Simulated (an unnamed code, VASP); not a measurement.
**Cross-check of GdMn between VASP and the unnamed code**

Wanted: the spread between two codes on one cell, functional and k mesh. The cell is invented: As first built, before any earlier steps moved the atoms or strained the cell (in the runner's words): it takes the TbMg structure with all of its atoms replaced by other elements, volume scaled by an estimate. It may not be a known or stable phase. The cell is taken from a series of VASP runs on this material, whose earlier steps may have relaxed, scaled or displaced it; both programs get it as it stands. Valence electrons are named where the data sets of a main pair hold unlike numbers.

Main program and level: unnamed code; plane waves, with VASP 6.6.1 beside it; r2SCAN.

### Step 1. The starting structure

It takes space group Pm-3m (No. 221, cubic). The conventional cell has a = 3.619 Å, b = 3.619 Å, c = 3.619 Å, α = 90.00°, β = 90.00°, γ = 90.00°. Nearest to Gd lie 8 Mn at 3.13 Å. Mn has 8 Gd at 3.13 Å nearest. As first built, before any earlier steps moved the atoms or strained the cell (in the runner's words): sites of the TbMg structure (space group 221) filled with other elements, volume scaled by an estimate. Farther neighbours are not listed.

### Step 2. VASP: relaxation of cell and atoms, r2SCAN

The relaxed volume is the usual yardstick between codes: in a stiff, nearly cubic crystal its relative difference is about their pressure difference at one cell divided by the bulk modulus.

Lines of VASP's logs that name or quote its potential files are left out.

The input, INCAR:

```
SYSTEM = GdMn
PREC = Accurate
ENCUT = 450
EDIFF = 1E-06
NELM = 100
ISMEAR = 0
SIGMA = 0.05
LREAL = .FALSE.
ALGO = Normal
METAGGA = R2SCAN
LASPH = .TRUE.
NBANDS = 22
ISPIN = 2
MAGMOM = 7 4
LMAXMIX = 6
LORBIT = 11
LWAVE = .FALSE.
LCHARG = .FALSE.
IBRION = 2
NSW = 60
ISIF = 3
EDIFFG = -0.01
```

The input, POSCAR:

```
GdMn
1.0
    3.6189852773      0.0000000000      0.0000000000
    0.0000000000      3.6189852773      0.0000000000
    0.0000000000      0.0000000000      3.6189852773
Gd Mn
1 1
Direct
    0.5000000000      0.5000000000      0.5000000000
    0.0000000000      0.0000000000      0.0000000000
```

The input, KPOINTS:

```
Automatic mesh
0
Gamma
5 5 5
0 0 0
```

The projector-augmented-wave data sets are Gd and Mn_pv (PBE family, release 64).

Launch:

```
mpirun -np 1 vasp_std
```

Some long numbers in the logs are rounded to 6 decimals here.

The log of the run:

```text
[banner, memory and clock lines left out]
running    1 mpi-ranks, on    1 nodes
 distrk:  each k-point on    1 cores,    1 groups
 distr:  one band on    1 cores,    1 groups

 POSCAR found type information on POSCAR GdMn
 POSCAR found :  2 types and       2 ions
|                                                                             |
|               ----> ADVICE to this user running VASP <----                  |
|                                                                             |
|     You enforced a specific xc type in the INCAR file but a different       |
|     [... a line on the potential file left out ...]
|     I HOPE YOU KNOW WHAT YOU ARE DOING!                                     |
|                                                                             |

 LDA part: xc-table for (None), standard interpolation
 POSCAR, INCAR and KPOINTS ok, starting setup
 FFT: planning ... GRIDC
 FFT: planning ... GRID_SOFT
 FFT: planning ... GRID
 WAVECAR not read
 entering main loop
       N       E                     dE             d eps       ncg     rms          rms(c)
DAV:   1     0.156494836443E+03    0.15649E+03   -0.13879E+04  1276   0.607E+03
DAV:   2    -0.319420259871E+02   -0.18844E+03   -0.16993E+03  1170   0.555E+02
DAV:   3    -0.586304061367E+02   -0.26688E+02   -0.25981E+02  1518   0.155E+02
DAV:   4    -0.620861876424E+02   -0.34558E+01   -0.34358E+01  1716   0.425E+01
DAV:   5    -0.625936072534E+02   -0.50742E+00   -0.50142E+00  1560   0.161E+01    0.759E+01
DAV:   6    -0.593321981203E+02    0.32614E+01   -0.10435E+02  1344   0.214E+02    0.179E+02
DAV:   7    -0.594116810662E+02   -0.79483E-01   -0.57704E+00  1538   0.183E+01    0.824E+01
DAV:   8    -0.551742387768E+02    0.42374E+01   -0.63844E+01  1552   0.198E+02    0.101E+02
DAV:   9    -0.555384289424E+02   -0.36419E+00   -0.86442E+00  1334   0.637E+01    0.431E+01
DAV:  10    -0.557210967331E+02   -0.18267E+00   -0.17090E+00  1424   0.302E+01    0.347E+01
DAV:  11    -0.557152786326E+02    0.58181E-02   -0.49348E-01  1450   0.604E+00    0.250E+01
DAV:  12    -0.557078069790E+02    0.74717E-02   -0.85828E-02  1628   0.395E+00    0.181E+01
DAV:  13    -0.557026463784E+02    0.51606E-02   -0.30491E-02  1514   0.369E+00    0.158E+01
DAV:  14    -0.557033304489E+02   -0.68407E-03   -0.11755E-02  1612   0.145E+00    0.153E+01
[...]
DAV:  24    -0.557036580788E+02   -0.20863E-04   -0.12762E-06   706   0.199E-02    0.156E+01
DAV:  25    -0.557040653923E+02   -0.40731E-03   -0.86036E-05  1282   0.958E-02    0.127E+01
DAV:  26    -0.557046099433E+02   -0.54455E-03   -0.14204E-04  1546   0.181E-01    0.824E+00
DAV:  27    -0.557048802417E+02   -0.27030E-03   -0.12465E-04  1320   0.165E-01    0.413E+00
DAV:  28    -0.557049972077E+02   -0.11697E-03   -0.84741E-05  1304   0.108E-01    0.149E+00
DAV:  29    -0.557050212464E+02   -0.24039E-04   -0.29856E-05  1500   0.127E-01    0.465E-01
DAV:  30    -0.557050232334E+02   -0.19870E-05   -0.94405E-06  1498   0.527E-02    0.139E-01
DAV:  31    -0.557050224811E+02    0.75232E-06   -0.13500E-06   800   0.168E-02
|                                                                             |
|           W    W    AA    RRRRR   N    N  II  N    N   GGGG   !!!           |
|           W    W   A  A   R    R  NN   N  II  NN   N  G    G  !!!           |
|           W    W  A    A  R    R  N N  N  II  N N  N  G       !!!           |
|           W WW W  AAAAAA  RRRRR   N  N N  II  N  N N  G  GGG   !            |
|           WW  WW  A    A  R   R   N   NN  II  N   NN  G    G                |
|           W    W  A    A  R    R  N    N  II  N    N   GGGG   !!!           |
|                                                                             |
|     Your highest band is occupied at some k-points! Unless you are          |
|     performing a calculation for an insulator or semiconductor, without     |
|     unoccupied bands, you have included TOO FEW BANDS!! Please increase     |
|     the parameter NBANDS in file INCAR to ensure that the highest band      |
|     is unoccupied at all k-points. It is always recommended to include      |
|     a few unoccupied bands to accelerate the convergence of                 |
|     molecular-dynamics runs (even for insulators or semiconductors),        |
|     since the presence of unoccupied bands improves wavefunction            |
|     prediction and helps to suppress 'band-crossings'.                      |
|                                                                             |

   1 F= -.55705022E+02 E0= -.55703857E+02  d E =-.557050E+02  mag=    11.0800
 curvature:   0.00 expect dE= 0.000E+00 dE for cont linesearch  0.000E+00
 trial: gam= 0.00000 g(F)=  0.000E+00 g(S)=  0.143E-02 ort = 0.000E+00 (trialstep = 0.100E+01)
 search vector abs. value=  0.143E-02
 bond charge predicted
       N       E                     dE             d eps       ncg     rms          rms(c)
DAV:   1    -0.557710640391E+02   -0.66041E-01   -0.88216E-01  1166   0.159E+01    0.134E+01
DAV:   2    -0.557097921035E+02    0.61272E-01   -0.47322E-01  1188   0.108E+01    0.108E+01
DAV:   3    -0.557061539736E+02    0.36381E-02   -0.47470E-02  1390   0.369E+00    0.482E+00
DAV:   4    -0.557061274963E+02    0.26477E-04   -0.37841E-03  1590   0.618E-01    0.288E+00
DAV:   5    -0.557056523039E+02    0.47519E-03   -0.85798E-04  1538   0.361E-01    0.247E+00
DAV:   6    -0.557053132342E+02    0.33907E-03   -0.19902E-03  1588   0.427E-01    0.833E-01
DAV:   7    -0.557053893157E+02   -0.76081E-04   -0.46546E-04  1590   0.131E-01    0.228E-01
DAV:   8    -0.557054228987E+02   -0.33583E-04   -0.47644E-05  1448   0.601E-02    0.158E-01
DAV:   9    -0.557054346689E+02   -0.11770E-04   -0.77990E-06  1396   0.290E-02    0.215E-02
DAV:  10    -0.557054293721E+02    0.52968E-05   -0.18671E-06   872   0.202E-02    0.272E-02
DAV:  11    -0.557054311279E+02   -0.17558E-05   -0.28707E-07   494   0.143E-02    0.406E-03
DAV:  12    -0.557054320764E+02   -0.94854E-06   -0.19952E-07   590   0.565E-03
|                                                                             |
|           W    W    AA    RRRRR   N    N  II  N    N   GGGG   !!!           |
|           W    W   A  A   R    R  NN   N  II  NN   N  G    G  !!!           |
|           W    W  A    A  R    R  N N  N  II  N N  N  G       !!!           |
|           W WW W  AAAAAA  RRRRR   N  N N  II  N  N N  G  GGG   !            |
|           WW  WW  A    A  R   R   N   NN  II  N   NN  G    G                |
|           W    W  A    A  R    R  N    N  II  N    N   GGGG   !!!           |
|                                                                             |
|     Your highest band is occupied at some k-points! Unless you are          |
|     performing a calculation for an insulator or semiconductor, without     |
|     unoccupied bands, you have included TOO FEW BANDS!! Please increase     |
|     the parameter NBANDS in file INCAR to ensure that the highest band      |
|     is unoccupied at all k-points. It is always recommended to include      |
|     a few unoccupied bands to accelerate the convergence of                 |
|     molecular-dynamics runs (even for insulators or semiconductors),        |
|     since the presence of unoccupied bands improves wavefunction            |
|     prediction and helps to suppress 'band-crossings'.                      |
|                                                                             |

   2 F= -.55705432E+02 E0= -.55704267E+02  d E =-.409595E-03  mag=    11.0800
 trial-energy change:   -0.000410  1 .order   -0.000494   -0.001428    0.000440
 step:   0.7085(harm=  0.7645)  dis= 0.00000  next Energy=   -55.705498 (dE=-0.476E-03)
 bond charge predicted
       N       E                     dE             d eps       ncg     rms          rms(c)
DAV:   1    -0.557109882330E+02   -0.55571E-02   -0.74925E-02  1174   0.453E+00    0.359E+00
DAV:   2    -0.557056657296E+02    0.53225E-02   -0.40198E-02  1224   0.312E+00    0.295E+00
DAV:   3    -0.557056118292E+02    0.53900E-04   -0.40534E-03  1394   0.127E+00    0.118E+00
DAV:   4    -0.557055076993E+02    0.10413E-03   -0.34465E-04  1600   0.165E-01    0.728E-01
DAV:   5    -0.557055522467E+02   -0.44547E-04   -0.64963E-05  1502   0.934E-02    0.637E-01
DAV:   6    -0.557055011194E+02    0.51127E-04   -0.15085E-04  1570   0.119E-01    0.193E-01
DAV:   7    -0.557055097292E+02   -0.86098E-05   -0.31780E-05  1556   0.438E-02    0.102E-01
DAV:   8    -0.557055041068E+02    0.56224E-05   -0.64173E-06  1270   0.162E-02    0.244E-02
DAV:   9    -0.557055028432E+02    0.12635E-05   -0.60546E-07   516   0.134E-02    0.163E-02
DAV:  10    -0.557055031992E+02   -0.35599E-06   -0.21192E-07   470   0.132E-02
|                                                                             |
|           W    W    AA    RRRRR   N    N  II  N    N   GGGG   !!!           |
|           W    W   A  A   R    R  NN   N  II  NN   N  G    G  !!!           |
|           W    W  A    A  R    R  N N  N  II  N N  N  G       !!!           |
|           W WW W  AAAAAA  RRRRR   N  N N  II  N  N N  G  GGG   !            |
|           WW  WW  A    A  R   R   N   NN  II  N   NN  G    G                |
|           W    W  A    A  R    R  N    N  II  N    N   GGGG   !!!           |
|                                                                             |
|     Your highest band is occupied at some k-points! Unless you are          |
|     performing a calculation for an insulator or semiconductor, without     |
|     unoccupied bands, you have included TOO FEW BANDS!! Please increase     |
|     the parameter NBANDS in file INCAR to ensure that the highest band      |
|     is unoccupied at all k-points. It is always recommended to include      |
|     a few unoccupied bands to accelerate the convergence of                 |
|     molecular-dynamics runs (even for insulators or semiconductors),        |
|     since the presence of unoccupied bands improves wavefunction            |
|     prediction and helps to suppress 'band-crossings'.                      |
|                                                                             |

   3 F= -.55705503E+02 E0= -.55704338E+02  d E =-.480718E-03  mag=    11.0800
 curvature:  -0.36 expect dE=-0.549E-05 dE for cont linesearch -0.549E-05
 trial: gam=-0.09259 g(F)=  0.238E-65 g(S)=  0.152E-04 ort = 0.147E-03 (trialstep = 0.942E+00)
 search vector abs. value=  0.162E-06
 reached required accuracy - stopping structural energy minimisation
```

From OUTCAR (step 2):

```text
ion  position               nearest neighbor table
   1  0.500  0.500  0.500-   2 3.13   2 3.13   2 3.13   2 3.13   2 3.13   2 3.13   2 3.13   2 3.13

  LATTYP: Found a simple cubic cell.
 ALAT       =     3.6189852773

 Subroutine GETGRP returns: Found 48 space group operations
 (whereof 48 operations were pure point group operations)

The static configuration has the point symmetry O_h .

 Found     10 irreducible k-points:

   k-points           NKPTS =     10   k-points in BZ     NKDIM =     10   number of bands    NBANDS=     22

   dimension x,y,z NGX =    28 NGY =   28 NGZ =   28
   dimension x,y,z NGXF=    56 NGYF=   56 NGZF=   56

   ENCUT  =  450.0 eV  33.07 Ry    5.75 a.u.   6.26  6.26  6.26*2*pi/ulx,y,z

   NELECT =      31.0000    total number of electrons

 k-points in reciprocal lattice and weights: Automatic mesh
   0.00000000  0.00000000  0.00000000       0.008
   0.20000000  0.00000000  0.00000000       0.048
   0.40000000  0.00000000  0.00000000       0.048
   0.20000000  0.20000000  0.00000000       0.096
   0.40000000  0.20000000  0.00000000       0.192
   0.40000000  0.40000000  0.00000000       0.096
   0.20000000  0.20000000  0.20000000       0.064
   0.40000000  0.20000000  0.20000000       0.192
   0.40000000  0.40000000  0.20000000       0.192
   0.40000000  0.40000000  0.40000000       0.064

 average (electrostatic) potential at core
       1 -48.2848       2 -75.8453

 E-fermi :   4.3629

 spin component 1
 k-point     1 :       0.0000    0.0000    0.0000
  band No.  band energies     occupation
    ...
     16       0.4974      1.00000
     17       0.4974      1.00000
     18       1.1566      1.00000
     19       1.1566      1.00000
     20       1.1566      1.00000
     21       5.2414      0.00000
     22       5.2414      0.00000

 k-point     2 :       0.2000    0.0000    0.0000
  band No.  band energies     occupation
    ...
     16       0.6622      1.00000
     17       0.7049      1.00000
     18       1.1454      1.00000
     19       1.1454      1.00000
     20       1.2138      1.00000
     21       5.0126      0.00000
     22       5.1410      0.00000

 k-point     3 :       0.4000    0.0000    0.0000
  band No.  band energies     occupation
    ...
     17       1.0728      1.00000
     18       1.1346      1.00000
     19       1.1346      1.00000
     20       1.3061      1.00000
     21       3.2046      1.00000
     22       4.9486      0.00000

 k-point     4 :       0.2000    0.2000    0.0000
  band No.  band energies     occupation
    ...
     16       0.7490      1.00000
     17       0.8981      1.00000
     18       1.0446      1.00000
     19       1.1455      1.00000
     20       1.2448      1.00000
     21       4.9193      0.00000
     22       5.2193      0.00000

 k-point     5 :       0.4000    0.2000    0.0000
  band No.  band energies     occupation
    ...
     17       1.0075      1.00000
     18       1.1332      1.00000
     19       1.1573      1.00000
     20       1.6423      1.00000
     21       3.3155      1.00000
     22       5.3631      0.00000

 k-point     6 :       0.4000    0.4000    0.0000
  band No.  band energies     occupation
    ...
     17       0.8361      1.00000
     18       0.9056      1.00000
     19       1.5870      1.00000
     20       2.2187      1.00000
     21       4.1627      1.00000
     22       5.0747      0.00000

  Total        0.0145039      0.0145039      0.0145039      0.0000000     -0.0000000      0.0000000
  in kB        0.4867542      0.4867542      0.4867542      0.0000000     -0.0000000      0.0000000
  external PRESSURE =       0.4867542 kB  Pullay stress =       0.0000000 kB

  energy-cutoff  :      450.00
  volume of cell :       47.74
      direct lattice vectors                 reciprocal lattice vectors
     3.627673021  0.000000000 -0.000000000     0.275658802 -0.000000000 -0.000000000
     0.000000000  3.627673021 -0.000000000    -0.000000000  0.275658802 -0.000000000
     0.000000000  0.000000000  3.627673021     0.000000000  0.000000000  0.275658802

 POSITION                                       TOTAL-FORCE (eV/Angst)
 -----------------------------------------------------------------------------------
      1.81384      1.81384      1.81384         0.000000      0.000000      0.000000
      0.00000      0.00000      0.00000        -0.000000     -0.000000      0.000000
 -----------------------------------------------------------------------------------
    total drift:                                0.000000      0.000000      0.000000

  FREE ENERGIE OF THE ION-ELECTRON SYSTEM (eV)
  ---------------------------------------------------
  free  energy   TOTEN  =       -55.7055031992 eV

  energy  without entropy=      -55.7031732194  energy(sigma->0) =      -55.70433821

 reached required accuracy - stopping structural energy minimisation

 total charge
# of ion       s       p       d       f       tot
--------------------------------------------------
    1        2.068   5.616   0.550   6.971  15.205
    2        0.397   6.199   4.840   0.000  11.436
--------------------------------------------------
tot          2.465  11.815   5.390   6.971  26.641

 magnetization (x)
# of ion       s       p       d       f       tot
--------------------------------------------------
    1       -0.009  -0.118  -0.019   6.857   6.711
    2        0.057   0.035   3.918   0.000   4.010
--------------------------------------------------
tot          0.047  -0.083   3.899   6.857  10.721

[... 6 further parts left out ...]
```

CONTCAR:

```
GdMn
   1.00000000000000
     3.6276730205599548    0.0000000000000000   -0.0000000000000000
     0.0000000000000000    3.6276730205599548   -0.0000000000000000
     0.0000000000000000    0.0000000000000000    3.6276730205599548
  Gd              Mn
     1     1
Direct
     0.5000000000000000    0.5000000000000000    0.5000000000000000
     0.0000000000000000    0.0000000000000000    0.0000000000000000
```

The magnetic state follows from one typed start and may not be the lowest. The k-mesh is coarse for a metal. Without U or exact exchange, f electrons of an open shell come out too delocalised. SCAN-type functionals tend to overstate the moments of itinerant magnets. The PAW data sets were made with PBE, which is usual practice but a small mismatch for other functionals. The run keeps the 48 symmetry operations of its start, so it cannot find a distortion of lower symmetry.

### Rerun: too few bands

The log of VASP's cell relaxation in step 2 has this warning:

```text
 -----------------------------------------------------------------------------
|                                                                             |
|           W    W    AA    RRRRR   N    N  II  N    N   GGGG   !!!           |
|           W    W   A  A   R    R  NN   N  II  NN   N  G    G  !!!           |
|           W    W  A    A  R    R  N N  N  II  N N  N  G       !!!           |
|           W WW W  AAAAAA  RRRRR   N  N N  II  N  N N  G  GGG   !            |
|           WW  WW  A    A  R   R   N   NN  II  N   NN  G    G                |
|           W    W  A    A  R    R  N    N  II  N    N   GGGG   !!!           |
|                                                                             |
|     Your highest band is occupied at some k-points! Unless you are          |
|     performing a calculation for an insulator or semiconductor, without     |
|     unoccupied bands, you have included TOO FEW BANDS!! Please increase     |
|     the parameter NBANDS in file INCAR to ensure that the highest band      |
|     is unoccupied at all k-points. It is always recommended to include      |
|     a few unoccupied bands to accelerate the convergence of                 |
|     molecular-dynamics runs (even for insulators or semiconductors),        |
|     since the presence of unoccupied bands improves wavefunction            |
|     prediction and helps to suppress 'band-crossings'.                      |
|                                                                             |
 -----------------------------------------------------------------------------
```

With 22 bands, the top one holds electrons at some k points. With no empty band above it, the run can't tell whether further states should hold some too. If they should, the Fermi level and all that follows from it are off.

The rerun has more bands. Changes to INCAR:

```diff
-NBANDS = 22
+NBANDS = 40
+KPAR = 2
```

KPAR shares the k points among the ranks. Started by `mpirun -np 2 vasp_std`, it ends with:

```text
DAV:   8    -0.557055054060E+02    0.51597E-05   -0.17823E-06  2080   0.985E-03    0.465E-02
DAV:   9    -0.557055034919E+02    0.19141E-05   -0.27397E-07  1488   0.356E-03    0.180E-02
DAV:  10    -0.557055025468E+02    0.94515E-06   -0.79286E-08  1088   0.299E-03
   3 F= -.55705503E+02 E0= -.55704338E+02  d E =-.480253E-03  mag=    11.0800
 curvature:  -0.36 expect dE=-0.455E-05 dE for cont linesearch -0.455E-05
 trial: gam=-0.08504 g(F)=  0.235E-58 g(S)=  0.127E-04 ort = 0.135E-03 (trialstep = 0.941E+00)
 search vector abs. value=  0.112E-06
 reached required accuracy - stopping structural energy minimisation
```

The runs of the test:

| run | bands | energy (eV) | Fermi energy (eV) | volume (Å³/atom) | moment of the cell (μB) |
| --- | --- | --- | --- | --- | --- |
| first run | 22 | -55.7043 | 4.363 | 23.870 | 11.080 |
| the same again | 22 | -55.7043 | 4.363 | 23.871 | 11.080 |
| test | 32 | -55.7043 | 4.357 | 23.895 | 11.080 |
| rerun | 40 | -55.7043 | 4.363 | 23.870 | 11.080 |

The last step of the series changes these results by at most 0.006 eV, 0.026 Å³/atom and 0.001 μB, which is about how well the rerun is converged in this setting. The warning on the bands is gone from the rerun's log. The first run was on 1 MPI rank of AMD EPYC 9R45 (Zen 5), shared host. The new runs used another build of VASP 6.6.1, on 2 MPI ranks of AMD EPYC (Zen 3) in a virtual machine, shared host.

The tabulated results hardly change.

(Part 1 of 2 ends here.)

[Lines on the potential files, build, host, timing and source positions are cut from VASP's logs without a mark.]

[Logs are printed without paths, hosts, clocks, repeated set-up lines and the standing remarks that a program may print on its own settings, such as how far it seeks lower states.]

[Hosts, paths, dates, database ids (printed as entryN), source tags and the programs' standing remarks are cut or masked in the printed files.]

[VASP runs that did not converge can be left out without a line of their own.]
